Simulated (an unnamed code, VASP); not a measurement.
**SnO2 in two plane-wave programs**

One calculation is typed for both programs; each brings its own data sets. How far apart do they land? The cell is taken from a series of runs on this material, whose earlier steps may have relaxed, scaled, displaced or heated it; both programs get it as it stands. Other levels of theory on this material are compared in a session of their own.

Program: the unnamed code. Level of theory: plane waves, with VASP 6.6.1 beside it; PBE. Results are calculated unless marked as measured.

## Step 1: Set-up

The cell holds 3 atoms: 1 Sn and 2 O. Its edges and angles: a = 3.130 Å, b = 3.130 Å, c = 28.308 Å, α = 90.0°, β = 90.0°, γ = 120.0°. Vacuum lies along c.

Structure file:

```cif
data_structure
_symmetry_space_group_name_H-M 'P 1'
_symmetry_Int_Tables_number 1
_cell_length_a 3.1305
_cell_length_b 3.1305
_cell_length_c 28.3080
_cell_angle_alpha 90.000
_cell_angle_beta 90.000
_cell_angle_gamma 120.000
_cell_volume 240.25
loop_
_atom_site_label
_atom_site_type_symbol
_atom_site_fract_x
_atom_site_fract_y
_atom_site_fract_z
_atom_site_occupancy
Sn1 Sn 0.00000 0.00000 0.35326 1
O2 O 0.33333 0.66667 0.39056 1
O3 O 0.66667 0.33333 0.31596 1
```

## Step 2: unnamed code: zone-centre phonons, PBE

The unnamed code runs on its PAW soft_1 files.

Second derivatives magnify differences that forces hide, and they need a tight electronic threshold.

File input.yaml:

```yaml
crystal:
  lattice:
    - [3.1304587009, 0.0, 0.0]
    - [-1.5652293505, 2.7110567605, 0.0]
    - [0.0, 0.0, 28.308]
  atoms:
    - { symbol: Sn, position: [0.0, 0.0, 0.3532570298] }
    - { symbol: O, position: [0.3333333333, 0.6666666667, 0.3905563124] }
    - { symbol: O, position: [0.6666666667, 0.3333333333, 0.3159577472] }
  periodic: [true, true, false]
kpoints:
  mp_grid: { grid: [9, 9, 1] }
hamiltonian:
  xc: pbe
  pseudopotentials: { kind: paw, paw: { folder: soft_1 } }
scf:
  occupations: { method: fixed }
output:
  eigenvalues: true
phonons:
  method: dfpt
```

On the command line:

```bash
$ dft run input.yaml --threads 4 --pin off --max-ram 16384MiB --backend cpu --events-out ev --progress --plain --runs-dir out
```

Numbers of over 12 decimals in the logs are rounded to 6 here.

What it wrote:

```text
Warning: crystal.symmetry: narrowed to the stabiliser of the run's FFT grids — unitary ops 12 → 6. A phonons.method: dfpt run fills in the rows of the dynamical matrix that it does not solve by its symmetry operations, which is exact only for operations that map its FFT grids onto themselves: filled in by any other, the frequencies could depend on the order in which like atoms are typed, or, by more than the grids' own error, on where the crystal sits among the grids' points. Excluded: 6 operations. The run can therefore solve more perturbations, solve them on more k-points, or both, and cost more. [rest of the remark cut]
Engine: dft, aarch64-unknown-linux-gnu
Pseudopotentials: kind: paw
Pseudopotential: Sn, paw, valence charge 14, recommended cutoff 420 eV (normal), soft_1/Sn.paw
Pseudopotential: O, paw, valence charge 6, recommended cutoff 420 eV (normal), soft_1/O.paw
Functional definition: PBE
  parameter kappa = 0.804
  parameter beta = 0.066725
  exchange = pbe_x(kappa = kappa, mu = beta*pi^2/3)
  correlation = pbe_c(beta = beta)
Crystal: 3 atoms, lattice volume = 240.246 Å³
Basis set: ecut = 420 eV, 4655 PW (Γ), exchange–correlation on 48×48×384 points (8 copies of the dense FFT grid, shifted against one another)
Bands: 17, of which v1, the nominal top of the filled ones, is band 13 counted from 1 (12 counted from 0)
Symmetry: 12 space group operations
k-points: 25 of 81 (irreducible under 2 space group operations, time reversal used)
Non-local potential: Sn, projectors of the file, l = 0: 2, l = 1: 2, l = 2: 2, l = 3: 1
Non-local potential: O, projectors of the file, l = 0: 2, l = 1: 2, l = 2: 1
PAW form: soft (Blöchl's): semilocal exchange-correlation on the pseudo side does not see the compensation charge
PAW one-centre angular grid: Sn, 590 points (default); XC on 64 Gauss nodes
PAW one-centre angular grid: O, 110 points (default); XC on 64 Gauss nodes
Initial density: superposition of atomic densities (neutral atoms: chi_scale 0, normalization atom)
Initial wavefunctions: pseudopotential atomic-orbital guess
Functional: x = pbe(κ = 0.804, μ = 0.219515), c = pbe(β = 0.066725)
SCF iter   1: F=—  HF=-7161.386610 eV  |F-HF|=—  |Δ(HF+E_count)|=         —  Δρ=6.40e-2  dr2=1.02e1  ethr=3.10e-3  ⟨swp⟩=7.1  Hψ=2601  notcnv=0  defer=44
preconditioner: auto → none  [insulator: Δε(μ)=4.729 eV  Ē_g=19.614 eV  n_scr=16 (ndim 8)  ℏωp=12.2 eV  f_vac=0.804  ε∞_Penn≈1.4]
SCF iter   2: F=—  HF=-7159.360894 eV  |F-HF|=—  |Δ(HF+E_count)|=    2.03e0  Δρ=4.44e-2  dr2=2.97e0  ethr=3.10e-3  ⟨swp⟩=5.6  Hψ=1637  notcnv=0  defer=47
SCF iter   3: F=—  HF=-7158.532053 eV  |F-HF|=—  |Δ(HF+E_count)|=   8.29e-1  Δρ=9.97e-3  dr2=1.08e-1  ethr=3.10e-3  ⟨swp⟩=4.8  Hψ=1383  notcnv=0  defer=38
SCF iter   4: F=—  HF=-7158.527375 eV  |F-HF|=—  |Δ(HF+E_count)|=   4.68e-3  Δρ=1.16e-3  dr2=4.09e-3  ethr=4.16e-4  ⟨swp⟩=3.6  Hψ=916  notcnv=0  defer=49
SCF iter   5: F=—  HF=-7158.525744 eV  |F-HF|=—  |Δ(HF+E_count)|=   1.63e-3  Δρ=3.81e-4  dr2=1.28e-4  ethr=1.57e-5  ⟨swp⟩=4.3  Hψ=1075  notcnv=0  defer=49
SCF iter   6: F=—  HF=-7158.525728 eV  |F-HF|=—  |Δ(HF+E_count)|=   1.63e-5  Δρ=1.61e-4  dr2=2.43e-5  ethr=4.92e-7  ⟨swp⟩=3.2  Hψ=1047  notcnv=0  defer=49
SCF iter   7: F=—  HF=-7158.525729 eV  |F-HF|=—  |Δ(HF+E_count)|=   1.56e-6  Δρ=3.38e-5  dr2=1.15e-6  ethr=9.34e-8  ⟨swp⟩=3.0  Hψ=866  notcnv=0  defer=49
SCF iter   8: F=—  HF=-7158.525731 eV  |F-HF|=—  |Δ(HF+E_count)|=   1.89e-6  Δρ=5.56e-6  dr2=3.29e-8  ethr=4.44e-9  ⟨swp⟩=2.8  Hψ=870  notcnv=0  defer=49
SCF iter   9: F=—  HF=-7158.525731 eV  |F-HF|=—  |Δ(HF+E_count)|=   8.45e-9  Δρ=5.85e-7  dr2=4.50e-10  ethr=1.26e-10  ⟨swp⟩=3.4  Hψ=980  notcnv=0  defer=49
SCF iter  10: F=-7158.525731 eV  HF=-7158.525731 eV  |F-HF|=2.00e-11  |Δ(HF+E_count)|=  2.06e-10  Δρ=7.44e-8  dr2=8.60e-12  ethr=1.00e-12  ⟨swp⟩=27.3  Hψ=5429  notcnv=0
SCF 1 converged in 10 iterations: F = -7158.525731 eV  dr2 = 8.60e-12
  greatest PAW one-centre occupation: 0.996 electrons in one spin orbital (limit 2), on the Sn atom at site 0 (counted from 0), in its partial waves of l = 2
DFPT response loops at Γ: preconditioner auto → none (the input reference at scf.mixing.eps_inf says where Resta's filter doesn't serve); β = 0.50; Broyden in place of MSR1
SCF converged after 10 iterations
Free energy (F): -7158.525731 eV
Harris-Foulkes:  -7158.525731 eV  (|F-HF|=2.00e-11)
Internal energy: -7158.525731 eV  (E = F + TS)
E sigma→0 (E₀):  -7158.525731 eV
Fermi energy:    -8.621574 eV
--- Per-component energies (eV) ---
  E_band       = -510.143044
  E_kinetic    = 508.141258
  E_local      = -45360.876864  (includes V_loc(G=0)·N_el)
  E_nonlocal   = 250.178189
  E_hartree    = 22385.180902
  E_xc         = -268.464841
  E_vxc        = -262.579403  (∫ρ·V_xc dr)
  E_paw        = -4698.789611  (= ΣΔE_a)
  E_vpaw       = -415.370130  (= ΣTr[D̂ρ^β])
  E_aug_tail   = 0.001846  (compensation charges beyond the density's cutoff)
  E_ewald      = 20026.103389
  E_smearing   = -0.000000  (= −TS)
  E_closure    = -0.000000  (closes the sum)
  Σ components = -7158.525731   (vs F -7158.525731, Δ=0.00e0)
--- Band table (eV; the first three rows and the last of 25) ---
  k-point 0: bands = [... 9 lower, -9.6219, -9.1930, -9.0873, -9.0873, -5.4874, -2.4742, -0.2220, -0.2009]
  k-point 1: bands = [... 9 lower, -9.8856, -9.5143, -9.0106, -8.9407, -4.8961, -1.9630, 0.0027, 0.0367]
  k-point 2: bands = [... 9 lower, -10.4138, -9.8735, -8.9350, -8.8398, -3.7613, -1.0476, 0.5057, 0.8198]
  k-point 24: bands = [... 9 lower, -11.5057, -10.2336, -9.1988, -8.6216, -2.3847, 0.5964, 0.7716, 2.5713]
--- Phonons (Γ-DFPT): 6 representative perturbations + reference, on 25 of 81 k-points (Σ response iterations 26) ---
  ASR residual: 1.708e-4 → 0.000e0 eV/Å²; symmetrization residual: 2.389e-5 eV/Å²
  The last average, over the group as it would stand without the narrowing to the FFT grids, took up to 5.307e-7 eV/Å² of the zone centre's force constants
  ASR residual per site (eV/Å²): 1.71e-4 3.28e-5 3.38e-5
  Γ frequencies (cm⁻¹): 0.00 0.00 0.00 411.49 411.49 436.87 436.87 500.79 564.26
  non-analytic LO–TO correction: not included (Born effective charges unavailable; polar crystals: no LO–TO splitting at Γ)
```

Elapsed: 18 s, on 4 threads of Arm Neoverse V2, shared host; peak memory 0.78 GiB.

[end of part 1 of 2]

[Lines on the potential files, build, host, timing and source positions are cut from VASP's logs without a mark.]

[Logs are printed without paths, hosts, clocks, repeated set-up lines and the standing remarks that a program may print on its own settings, such as how far it seeks lower states.]

[Hosts, paths, dates, database ids (printed as entryN), source tags and the programs' standing remarks are cut or masked in the printed files.]

[VASP runs that did not converge can be left out without a line of their own.]
